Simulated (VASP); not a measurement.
Input of a VASP 6.6.1 run:

The input INCAR:

```
SYSTEM = Rh
PREC = Accurate ; ENCUT = 500
EDIFF = 1E-6 ; ISMEAR = -1
SIGMA = 1.0 ; LREAL = .FALSE.
LASPH = .TRUE. ; NELM = 120
ALGO = Normal ; ISIF = 2
LWAVE = .FALSE. ; LCHARG = .FALSE.
GGA = PE ; NBANDS = 134
GGA_COMPAT = .FALSE.
```

File KPOINTS:

```
Automatic mesh
0
G
  3 3 3
  0 0 0
```

POSCAR

```
Rh
1.0
   -3.9999503060      3.9999503060      3.9999503060
    3.9999503060     -3.9999503060      3.9999503060
    3.9999503060      3.9999503060     -3.9999503060
Rh
16
Direct
    0.0000000000      0.0000000000      0.0000000000
    0.0000000000      0.2500000000      0.7500000000
    0.0000000000      0.5000000000      0.5000000000
    0.0000000000      0.7500000000      0.2500000000
    0.2500000000      0.0000000000      0.7500000000
    0.2500000000      0.2500000000      0.5000000000
    0.2500000000      0.5000000000      0.2500000000
    0.2500000000      0.7500000000      0.0000000000
    0.5000000000      0.0000000000      0.5000000000
    0.5000000000      0.2500000000      0.2500000000
    0.5000000000      0.5000000000      0.0000000000
    0.5000000000      0.7500000000      0.7500000000
    0.7500000000      0.0000000000      0.2500000000
    0.7500000000      0.2500000000      0.0000000000
    0.7500000000      0.5000000000      0.7500000000
    0.7500000000      0.7500000000      0.5000000000
```

Potentials or basis: VASP PAW PBE potentials, release 64 (Rh_pv).

The run is started by

```console
$ cat potpaw_PBE.64/Rh_pv/POTCAR > POTCAR
$ mpirun -np 1 vasp_std > vasp.out
```

(1) Estimate the band gap on the k mesh.

(2) What does it give for the pressure?

Answers

(1) zero (filled and empty bands touch).

(2) -2.2 GPa.

Caveat: the k points lie up to 0.37 Å⁻¹ apart; so wide a smearing shifts energies and pressures.

Timing: the PBE single point behind this (16 atoms in its input) took 2 min on one MPI rank of Intel Xeon 6975P-C (Granite Rapids). The host was shared, so the time is rough.

A closer look at the VASP input:

There is a warning in the output of the VASP run above:

```
Your highest band is occupied at some k-points! Unless you are
performing a calculation for an insulator or semiconductor, without
unoccupied bands, you have included TOO FEW BANDS!! Please increase
the parameter NBANDS in file INCAR to ensure that the highest band
is unoccupied at all k-points. It is always recommended to include
a few unoccupied bands to accelerate the convergence of
molecular-dynamics runs (even for insulators or semiconductors),
since the presence of unoccupied bands improves wavefunction
prediction and helps to suppress 'band-crossings'.
```

With 134 bands the highest one wasn't always empty. A run without an empty band can't tell whether further states should be occupied, and if they should, its results are off.

So the calculation was run again with this line in the INCAR, all else as before:

```
NBANDS = 188
```

The warning no longer appears.

|  | first run | second run |
| --- | --- | --- |
| energy per atom, σ → 0 (eV) | -7.5107 | -7.4382 |
| pressure (GPa) | -2.18 | 0.06 |

With the change the energy per atom rises by 0.0725 eV and the pressure rises by 2.24 GPa. As far as this setting goes, the second run's values are the better ones. The other settings and the input cell are as before, and weren't tested.

Both runs used VASP 6.6.1, the later one in a build with local bug fixes that don't change this comparison. The second took 145 s on one core of an Intel Xeon 6975P-C, on a shared host.
